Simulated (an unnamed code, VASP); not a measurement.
# Cross-check of ZrTeSe between VASP and the unnamed code, part 2 of 2

Wanted: the spread between two codes on one cell, functional and k mesh. The cell is taken from a series of runs on this material, whose earlier steps may have relaxed, scaled, displaced or heated it; both programs get it as it stands.

VASP 6.6.1 and the unnamed code.

So far: Starting point; VASP: zone-centre phonons, PBE, pair 1.

## 3. The unnamed code: zone-centre phonons, PBE, pair 1

Level of this step: the unnamed code beside VASP: Kohn-Sham DFT, plane waves, PBE (unnamed code).

The unnamed code runs on its PAW soft_1 files.

The same cell, functional, mesh and smearing now go to the unnamed code, which takes its cutoff from its data sets.

File input.yaml:

```yaml
crystal:
  lattice:
    - [3.9667623093, 0.0, 0.0]
    - [-1.9833811547, 3.3679577751, 0.0]
    - [0.0, 0.0, 30.0]
  atoms:
    - { symbol: Zr, position: [-0.0004987642, -0.0009975284, 0.3367849464] }
    - { symbol: Se, position: [0.3352695488, 0.6705390975, 0.3854235717] }
    - { symbol: Te, position: [0.6652292154, 0.3304584309, 0.2744581486] }
  periodic: [true, true, false]
kpoints:
  mp_grid: { grid: [12, 12, 1] }
hamiltonian:
  xc: pbe
  pseudopotentials: { kind: paw, paw: { folder: soft_1 } }
scf:
  occupations: { method: methfessel_paxton, width: 0.2 }
output:
  eigenvalues: true
phonons:
  method: dfpt
```

Run with:

```sh
dft run input.yaml --threads 4 --pin off --max-ram 16384MiB --backend cpu --events-out ev --progress --plain --runs-dir out
```

Numbers of over 12 decimals in the logs are rounded to 6 here.

Output:

```text
zone centre: on kpoints.mp_grid the ground state, and the responses unless they are solved on pairs of k-points, stand on 43 of the mesh's 144 k-points, reduced under 2 symmetry operations, with k and −k counted as one. Each operation leaves every solved displacement unchanged or reverses it
Engine: dft, aarch64-unknown-linux-gnu
Pseudopotentials: kind: paw
Pseudopotential: Zr, paw, valence charge 12, recommended cutoff 420 eV (normal), soft_1/Zr.paw
Pseudopotential: Se, paw, valence charge 16, recommended cutoff 420 eV (normal), soft_1/Se.paw
Pseudopotential: Te, paw, valence charge 16, recommended cutoff 420 eV (normal), soft_1/Te.paw
Functional definition: PBE
  parameter kappa = 0.804
  parameter beta = 0.066725
  exchange = pbe_x(kappa = kappa, mu = beta*pi^2/3)
  correlation = pbe_c(beta = beta)
Crystal: 3 atoms, lattice volume = 400.797 Å³
Basis set: ecut = 420 eV, 7925 PW (Γ), exchange–correlation on 54×54×432 points (8 copies of the dense FFT grid, shifted against one another)
Bands: 27, of which v1, the nominal top of the filled ones, is band 22 counted from 1 (21 counted from 0)
Symmetry: 2 space group operations
k-points: 43 of 144 (time reversal used)
Non-local potential: Zr, projectors of the file, l = 0: 3, l = 1: 2, l = 2: 2, l = 3: 1
Non-local potential: Se, projectors of the file, l = 0: 2, l = 1: 2, l = 2: 3, l = 3: 1
Non-local potential: Te, projectors of the file, l = 0: 2, l = 1: 2, l = 2: 2, l = 3: 1
PAW form: soft (Blöchl's): semilocal exchange-correlation on the pseudo side does not see the compensation charge
PAW one-centre angular grid: Zr, 590 points (default); XC on 64 Gauss nodes
PAW one-centre angular grid: Se, 590 points (default); XC on 64 Gauss nodes
PAW one-centre angular grid: Te, 590 points (default); XC on 64 Gauss nodes
Initial density: superposition of atomic densities (neutral atoms: chi_scale 0, normalization atom)
Initial wavefunctions: pseudopotential atomic-orbital guess
Functional: x = pbe(κ = 0.804, μ = 0.219515), c = pbe(β = 0.066725)
SCF iter   1: F=—  HF=-16636.710371 eV  |F-HF|=—  |Δ(HF+E_count)|=         —  Δρ=1.48e-2  dr2=1.40e0  ethr=3.10e-3  ⟨swp⟩=12.8  Hψ=7834  notcnv=0
preconditioner: auto → LDOS  [insulator: Δε(μ)=0.189 eV  Ē_g=7.588 eV  σ=0.200 eV  W_gap=0.71  n_scr=44 (ndim 8)  ℏωp=7.4 eV  f_vac=0.752  D(μ)=0.23/eV (n_scr^D=2)  ε∞_Penn≈2.0  β→1.0]
SCF iter   2: F=—  HF=-16637.005918 eV  |F-HF|=—  |Δ(HF+E_count)|=   2.96e-1  S|Δr|=    0.00e0  Δρ=1.58e-2  dr2=2.62e0  ethr=3.10e-3  ⟨swp⟩=4.0  Hψ=3087  notcnv=0  defer=6
SCF iter   3: F=—  HF=-16636.366152 eV  |F-HF|=—  |Δ(HF+E_count)|=   6.40e-1  S|Δr|=    0.00e0  Δρ=2.07e-3  dr2=8.10e-2  ethr=3.10e-3  ⟨swp⟩=5.1  Hψ=3121  notcnv=0  defer=6
SCF iter   4: F=—  HF=-16636.364454 eV  |F-HF|=—  |Δ(HF+E_count)|=   1.70e-3  S|Δr|=    0.00e0  Δρ=1.36e-3  dr2=3.96e-2  ethr=1.84e-4  ⟨swp⟩=2.2  Hψ=1854  notcnv=0  defer=4
SCF iter   5: F=—  HF=-16636.361113 eV  |F-HF|=—  |Δ(HF+E_count)|=   3.34e-3  S|Δr|=    0.00e0  Δρ=4.80e-4  dr2=3.62e-3  ethr=9.01e-5  ⟨swp⟩=2.3  Hψ=1585  notcnv=0  defer=4
SCF iter   6: F=—  HF=-16636.360325 eV  |F-HF|=—  |Δ(HF+E_count)|=   7.88e-4  S|Δr|=    0.00e0  Δρ=1.52e-4  dr2=2.04e-4  ethr=8.24e-6  ⟨swp⟩=3.0  Hψ=1899  notcnv=0  defer=4
SCF iter   7: F=—  HF=-16636.360340 eV  |F-HF|=—  |Δ(HF+E_count)|=   1.59e-5  S|Δr|=    0.00e0  Δρ=4.36e-5  dr2=1.26e-5  ethr=4.63e-7  ⟨swp⟩=2.9  Hψ=1915  notcnv=0  defer=4
SCF iter   8: F=—  HF=-16636.360347 eV  |F-HF|=—  |Δ(HF+E_count)|=   6.41e-6  S|Δr|=    0.00e0  Δρ=1.18e-5  dr2=5.89e-7  ethr=2.86e-8  ⟨swp⟩=3.3  Hψ=2165  notcnv=0  defer=4
SCF iter   9: F=—  HF=-16636.360423 eV  |F-HF|=—  |Δ(HF+E_count)|=   7.62e-5  S|Δr|=    0.00e0  Δρ=3.02e-6  dr2=5.68e-8  ethr=1.34e-9  ⟨swp⟩=3.8  Hψ=2666  notcnv=0  defer=4
SCF iter  10: F=—  HF=-16636.360423 eV  |F-HF|=—  |Δ(HF+E_count)|=   1.43e-7  S|Δr|=    0.00e0  Δρ=8.76e-7  dr2=2.41e-9  ethr=1.29e-10  ⟨swp⟩=3.6  Hψ=2400  notcnv=0  defer=4
SCF iter  11: F=—  HF=-16636.360423 eV  |F-HF|=—  |Δ(HF+E_count)|=   2.70e-8  S|Δr|=    0.00e0  Δρ=1.82e-7  dr2=1.20e-10  ethr=5.47e-12  ⟨swp⟩=3.2  Hψ=2236  notcnv=0  defer=4
SCF iter  12: F=—  HF=-16636.360423 eV  |F-HF|=—  |Δ(HF+E_count)|=   2.13e-9  S|Δr|=    0.00e0  Δρ=5.11e-8  dr2=1.30e-11  ethr=1.00e-12  ⟨swp⟩=2.9  Hψ=2174  notcnv=0  defer=4
SCF iter  13: F=-16636.360423 eV  HF=-16636.360423 eV  |F-HF|=4.73e-11  |Δ(HF+E_count)|=  3.17e-10  S|Δr|=    0.00e0  Δρ=1.09e-8  dr2=9.53e-13  ethr=1.00e-12  ⟨swp⟩=13.8  Hψ=7780  notcnv=0
SCF 1 converged in 13 iterations: F = -16636.360423 eV  dr2 = 9.53e-13
  greatest PAW one-centre occupation: 1.000 electrons in one spin orbital (limit 2), on the Se atom at site 1 (counted from 0), in its partial waves of l = 2
DFPT response loops at Γ: preconditioner auto → none (partly filled bands, converged f_vac=0.760); β = 0.50; Broyden in place of MSR1
SCF converged after 13 iterations
Stability not checked: this state was not tested for a lower state beside it, because cold or Methfessel-Paxton smearing, or corrected tetrahedra, fill the levels in a way that the test cannot read (fill_not_monotonic; see scf.lower_state_search)
Free energy (F): -16636.360423 eV
Harris-Foulkes:  -16636.360423 eV  (|F-HF|=4.73e-11)
Internal energy: -16636.362079 eV  (E = F + TS)
E sigma→0 (E₀):  -16636.360837 eV
Entropy (-TS):   0.001656 eV (0.552 meV/atom)
Fermi energy:    -4.900994 eV
Step filling:    the computed levels leave a gap of 0.0031 eV = 0.0 smearing widths at the electron count; against every level under it full and every level over it empty, smearing changes F+E_penalty+E_count by -0.436 meV and its σ→0 estimate by -0.850 meV
--- Per-component energies (eV) ---
  E_band       = -1399.463137
  E_kinetic    = 596.996250
  E_local      = -80667.431175  (includes V_loc(G=0)·N_el)
  E_nonlocal   = -214.623888
  E_hartree    = 39970.018823
  E_xc         = -361.832108
  E_vxc        = -374.432770  (∫ρ·V_xc dr)
  E_paw        = -9765.915054  (= ΣΔE_a)
  E_vpaw       = -680.008867  (= ΣTr[D̂ρ^β])
  E_aug_tail   = -0.000314  (compensation charges beyond the density's cutoff)
  E_ewald      = 33806.425387
  E_smearing   = 0.001656  (= −TS)
  E_closure    = 0.000000  (closes the sum)
  Σ components = -16636.360423   (vs F -16636.360423, Δ=0.00e0)
--- Band table (eV; the first three rows and the last of 43) ---
  k-point 0: bands = [... 18 lower, -7.7483, -6.4627, -4.8589, -4.7445, -4.3910, -4.2736, -3.7481, -1.2212, ... 1 higher]
  k-point 1: bands = [... 18 lower, -7.8359, -6.3005, -5.4109, -5.2154, -4.1784, -4.0224, -3.5474, -1.5356, ... 1 higher]
  k-point 2: bands = [... 18 lower, -7.7881, -6.5338, -6.0034, -5.6443, -4.2903, -3.5781, -3.2922, -1.9572, ... 1 higher]
  k-point 42: bands = [... 18 lower, -8.0207, -7.5911, -7.2404, -6.6720, -3.8820, -3.3570, -2.9833, -1.8477, ... 1 higher]
--- Phonons (Γ-DFPT): 9 representative perturbations + reference, on 43 of 144 k-points (Σ response iterations 43) ---
  k mesh reduced under 2 symmetry operations, with k and −k counted as one. Each operation leaves every solved displacement unchanged or reverses it
  ASR residual: 5.662e-5 → 0.000e0 eV/Å²; symmetrization residual: 5.810e-5 eV/Å²
  ASR residual per site (eV/Å²): 5.66e-5 1.86e-5 4.93e-5
  Γ frequencies (cm⁻¹): 0.00 0.00 0.00 91.48 91.78 139.90 139.95 152.49 231.04
  non-analytic LO–TO correction: not included (Born effective charges unavailable; polar crystals: no LO–TO splitting at Γ)
```

It took 2.5 min on 4 threads of Arm Neoverse V2, shared host; peak memory 1.9 GiB.

The column dr2 measures how far the density is from self-consistency, as an energy; F and HF (Harris–Foulkes) agree once it is small.

## 4. Side by side

Known differences besides the potentials themselves: the unnamed code cuts the interaction across the vacuum, VASP repeats the sheet with a dipole correction (LDIPOL); the data sets hold 44 valence electrons in the unnamed code (on its PAW soft_1 files) and 24 in VASP; the cutoff is 420 eV in the unnamed code and 500 eV in VASP. Total energies have different zeros and are not compared.

The two programs side by side:

```
                              quantity  unnamed   VASP  difference
frequency 1 of the sorted lists (cm⁻¹)     0.0  -139.9      +139.9
```

That frequency is where the two lists differ most. Here are all the zone-centre modes by rising frequency (cm⁻¹; imaginary ones negative). Three are rigid translations and should lie at zero:

```
program                                                       modes
 unnamed      0.0, 0.0, 0.0, 91.5, 91.8, 139.9, 139.9, 152.5, 231.0
   VASP  -139.9, -0.2, -0.1, 91.7, 92.2, 140.7, 140.7, 151.9, 331.5
```

Not compared: the zone-centre modes one by one (VASP has an acoustic mode far from zero). Where the cell holds vacuum, a pressure given here is an average over it and none of the material.

## 5. VASP: zone-centre phonons, PBE, pair 2

Second derivatives magnify differences that forces hide, and they need a tight electronic threshold.

File INCAR:

```
SYSTEM = ZrTeSe
PREC = Accurate
ENCUT = 500
EDIFF = 1E-08
NELM = 120
ISMEAR = 1
SIGMA = 0.2
LREAL = .FALSE.
ALGO = Normal
GGA = PE
NBANDS = 18
LASPH = .TRUE.
LORBIT = 11
LWAVE = .FALSE.
LCHARG = .FALSE.
ISIF = 2
LDIPOL = .TRUE.
IDIPOL = 3
DIPOL = 0.5 0.5 0.332
LVHAR = .TRUE.
IBRION = 8
GGA_COMPAT = .FALSE.
NELMDL = -8
KPAR = 2
```

File POSCAR:

```
ZrTeSe
1.0
    3.8889826561      0.0000000000      0.0000000000
   -1.9444913281      3.4353169305      0.0000000000
    0.0000000000      0.0000000000     30.0000000000
Zr Se Te
1 1 1
Direct
    0.0003976882      0.0007953765      0.3367842298
    0.3314820546      0.6629641093      0.3854257564
    0.6681202571      0.3362405142      0.2744566805
```

File KPOINTS:

```
Automatic mesh
0
Gamma
12 12 1
0 0 0
```

PAW data sets: Zr_sv, Se and Te (PBE family, release 64).

Run with:

```sh
mpirun -np 2 vasp_std
```

Output:

```text
[... set-up lines as in an earlier step ...]
 entering main loop
       N       E                     dE             d eps       ncg     rms          rms(c)
DAV:   1     0.160737538843E+03    0.16074E+03   -0.92818E+03  1988   0.911E+02
DAV:   2    -0.550625180570E-01   -0.16079E+03   -0.15703E+03  2110   0.201E+02
DAV:   3    -0.188259907846E+02   -0.18771E+02   -0.18700E+02  2774   0.640E+01
DAV:   4    -0.199572137667E+02   -0.11312E+01   -0.11289E+01  2384   0.120E+01
[...]
DAV:  28    -0.185199369134E+02   -0.19747E-06   -0.43512E-10  1554   0.100E-04    0.166E-05
DAV:  29    -0.185199369392E+02   -0.25802E-07    0.97880E-10  1416   0.344E-05    0.183E-05
DAV:  30    -0.185199369453E+02   -0.61582E-08    0.10912E-09  1104   0.134E-05
   1 F= -.18519937E+02 E0= -.18520470E+02  d E =0.159897E-02
 Linear response reoptimize wavefunctions to high precision
DAV:   1    -0.185199369547E+02   -0.93360E-08    0.10607E-09  1436   0.181E-05
DAV:   2    -0.185199369547E+02   -0.22737E-10    0.10807E-09  1114   0.384E-06
[...]
RMM:  11    -0.439355197273E-01   -0.39407E-07    0.69084E-08  4089   0.467E-04    0.575E-05
RMM:  12    -0.439355752190E-01   -0.55492E-07   -0.91843E-09  4082   0.270E-04    0.158E-05
RMM:  13    -0.439355730215E-01    0.21975E-08    0.98106E-09  4133   0.160E-04    0.124E-05
 first order change of Fermi-energy  -0.45624E-01
 force on displaced ion       3 direction 2 :   0.000  -2.411   0.161
 Linear response progress:
  Degree of freedom:   9/  9
       N       E                     dE             d eps       ncg     rms          rms(c)
RMM:   1    -0.876197752527E-01   -0.87620E-01   -0.41383E-02  4068   0.114E+00
RMM:   2    -0.733660483311E-01    0.14254E-01   -0.76718E-03  3219   0.404E-01    0.243E-01
RMM:   3    -0.710833276217E-01    0.22827E-02   -0.74714E-03  2888   0.267E-01    0.108E-01
RMM:   4    -0.705674303042E-01    0.51590E-03   -0.56834E-04  2775   0.119E-01    0.748E-02
[...]
RMM:  19    -0.709731583954E-01    0.30519E-06   -0.20694E-07  3840   0.718E-05    0.928E-06
RMM:  20    -0.709731302846E-01    0.28111E-07   -0.94134E-08  3971   0.403E-05    0.613E-06
RMM:  21    -0.709731401203E-01   -0.98357E-08   -0.56807E-08  3811   0.242E-05    0.333E-06
 first order change of Fermi-energy  -0.63321E+00
 force on displaced ion       3 direction 3 :  -0.000   0.158  -1.835
 Linear response finished
```

Parts of OUTCAR (step 5):

```text
  Total       -0.1398693     -0.7858618      0.0354241      0.0000000     -0.0008492      0.0000000
  in kB       -0.5591251     -3.1414683      0.1416073      0.0000000     -0.0033947      0.0000000
  external PRESSURE =      -1.1863287 kB  Pullay stress =       0.0000000 kB

 POSITION                                       TOTAL-FORCE (eV/Angst)
 -----------------------------------------------------------------------------------
     -0.00000      0.00273     10.10353        -0.000000      0.000497     -0.001844
     -0.00000      2.27749     11.56277         0.000000     -0.000426      0.014697
      1.94449      1.15509      8.23370         0.000000     -0.000071     -0.012854
 -----------------------------------------------------------------------------------
    total drift:                               -0.000001     -0.000261     -0.000046

[... 1 part as in an earlier step ...]

[... 1 further part left out ...]
```

## 6. The unnamed code: zone-centre phonons, PBE, pair 2

The same cell, functional, mesh and smearing now go to the unnamed code, which takes its cutoff from its data sets.

The cell is taken from a series of runs on this material, whose earlier steps may have relaxed, scaled, displaced or heated it; both programs get it as it stands.

input.yaml, the sections that differ from step 3:

```yaml
crystal:
  lattice:
    - [3.8889826561, 0.0, 0.0]
    - [-1.9444913281, 3.4353169305, 0.0]
    - [0.0, 0.0, 30.0]
  atoms:
    - { symbol: Zr, position: [0.0003976882, 0.0007953765, 0.3367842298] }
    - { symbol: Se, position: [0.3314820546, 0.6629641093, 0.3854257564] }
    - { symbol: Te, position: [0.6681202571, 0.3362405142, 0.2744566805] }
  periodic: [true, true, false]
# kpoints, hamiltonian, scf, output, phonons: as in step 3
```

Run with:

```sh
dft run input.yaml --threads 4 --pin off --max-ram 16384MiB --backend cpu --events-out ev --progress --plain --runs-dir out
```

Output:

```text
[...]
Crystal: 3 atoms, lattice volume = 400.797 Å³
Basis set: ecut = 420 eV, 7929 PW (Γ), exchange–correlation on 54×54×432 points (8 copies of the dense FFT grid, shifted against one another)
Bands: 27, of which v1, the nominal top of the filled ones, is band 22 counted from 1 (21 counted from 0)
Symmetry: 2 space group operations
k-points: 43 of 144 (time reversal used)
[...]
k-point 2: bands = [... 18 lower, -7.6685, -6.6182, -6.0532, -5.4778, -4.3729, -3.4946, -3.2595, -2.0084, ... 1 higher]
  k-point 42: bands = [... 18 lower, -8.0418, -7.5398, -7.2662, -6.6740, -3.9212, -3.3980, -2.7897, -1.9028, ... 1 higher]
[...]
ASR residual: 5.691e-5 → 0.000e0 eV/Å²; symmetrization residual: 4.050e-5 eV/Å²
  ASR residual per site (eV/Å²): 3.06e-5 3.04e-5 5.69e-5
  Γ frequencies (cm⁻¹): 0.00 0.00 0.00 91.56 91.67 139.81 139.98 152.43 231.03
[...]
[key lines of the parts left out:]
SCF converged after 13 iterations
Free energy (F): -16636.360389 eV
Fermi energy:    -4.900658 eV
```

Run time: 2.5 min. Hardware: 4 threads of Arm Neoverse V2, shared host; peak memory 1.9 GiB.

## 7. Comparison

What differs besides the data sets and the points named for the pairs above, as far as they apply: the data sets hold 44 valence electrons in the unnamed code (on its PAW soft_1 files) and 24 in VASP. Total energies have different zeros and are not compared.

Both answers:

```
                              quantity  unnamed   VASP  difference
frequency 1 of the sorted lists (cm⁻¹)     0.0  -139.9      +139.9
```

That frequency is where the two lists differ most. Here are all the zone-centre modes by rising frequency (cm⁻¹; imaginary ones negative). Three are rigid translations and should lie at zero:

```
program                                                       modes
 unnamed      0.0, 0.0, 0.0, 91.6, 91.7, 139.8, 140.0, 152.4, 231.0
   VASP  -139.9, -0.7, -0.4, 92.0, 92.4, 140.8, 141.0, 151.9, 331.5
```

Not compared: the zone-centre modes one by one (VASP has an acoustic mode far from zero). Where the cell holds vacuum, a pressure given here is an average over it and none of the material.

## 8. Outcome

| Quantity | Value |
| --- | --- |
| difference in frequency 1 of the sorted lists (zone-centre phonons, PBE, pair 1) | 140 cm⁻¹ |
| difference in frequency 1 of the sorted lists (zone-centre phonons, PBE, pair 2) | 140 cm⁻¹ |

The difference in frequency 1 of the sorted lists is 140 cm⁻¹ (zone-centre phonons, PBE, pair 1). The data sets hold unlike numbers of valence electrons (44 in the unnamed code and 24 in VASP), so part of the differences may come from the potentials. What causes the difference of the zone-centre phonons, PBE, pair 1 pair stays open here. What causes the difference of the zone-centre phonons, PBE, pair 2 pair stays open here. Such differences can come from data sets, numerical settings and the points named under the comparisons, not from the functional's error against experiment.

## Going back: the dipole correction in a response run

The input of VASP's phonon run in step 5 combines linear response (IBRION = 8) with the dipole correction (LDIPOL). VASP doesn't warn of that, but in this version the combination can spoil the modes that move atoms along the normal. The modes show it: a free slab can be moved in any direction at no cost, so three of them must be zero, yet only two lie within 10 cm⁻¹ of zero.

The rerun leaves the dipole correction out. Changes to INCAR:

```diff
-LDIPOL = .TRUE.
-IDIPOL = 3
-DIPOL = 0.5 0.5 0.332
-LVHAR = .TRUE.
-KPAR = 2
+KPAR = 16
```

KPAR shares the k points among the ranks. The runs of the test:

| run | LDIPOL |
| --- | --- |
| first run | on |
| rerun | off |
| finite displacements | on |

The modes in cm⁻¹, with imaginary ones negative and each column sorted, so that a row need not be the same vibration throughout:

| no. | first run | rerun | finite displacements | unnamed code, unchanged |
| --- | --- | --- | --- | --- |
| 1 | -139.9 | -0.1 | 0.0 | 0.0 |
| 2 | -0.7 | 0.0 | 0.0 | 0.0 |
| 3 | -0.4 | 0.0 | 0.0 | 0.0 |
| 4 | 92.0 | 91.7 | 91.6 | 91.6 |
| 5 | 92.4 | 91.8 | 91.7 | 91.7 |
| 6 | 140.8 | 140.4 | 140.4 | 139.8 |
| 7 | 141.0 | 140.6 | 140.5 | 140.0 |
| 8 | 151.9 | 152.7 | 152.6 | 152.4 |
| 9 | 331.5 | 231.0 | 231.3 | 231.0 |

Finite displacements (IBRION = 6) are an independent check, and do work with the dipole correction. Row by row, the rerun and that check differ by at most 0.3 cm⁻¹. The first run was on 2 MPI ranks of Intel Xeon 6975P-C (Granite Rapids), shared host. The new runs used another build of VASP 6.6.1, on 16 MPI ranks of AMD EPYC (Zen 4) in a virtual machine, shared host.

Other runs of this study shared this setting, and were rerun too (modes are numbered from the lowest):

| run | quantity | first | rerun |
| --- | --- | --- | --- |
| PBE phonon run, first cell vector 3.967 Å | mode 1 (cm⁻¹) | -139.9 | -0.1 |
|  | mode 9 (cm⁻¹) | 331.5 | 231.0 |

Row by row, the first run and the rerun differ most at no. 1 (-139.9 against -0.1 cm⁻¹) and no. 9 (331.5 against 231.0 cm⁻¹). Row by row, the rerun and the unnamed code differ by at most 0.6 cm⁻¹. These values supersede the first ones. Other numbers and conclusions above still rest on the first settings, and may be off too.

[Lines on the potential files, build, host, timing and source positions are cut from VASP's logs without a mark.]

[Logs are printed without paths, hosts, clocks, repeated set-up lines and the standing remarks that a program may print on its own settings, such as how far it seeks lower states.]

[Hosts, paths, dates, database ids (printed as entryN), source tags and the programs' standing remarks are cut or masked in the printed files.]

[VASP runs that did not converge can be left out without a line of their own.]
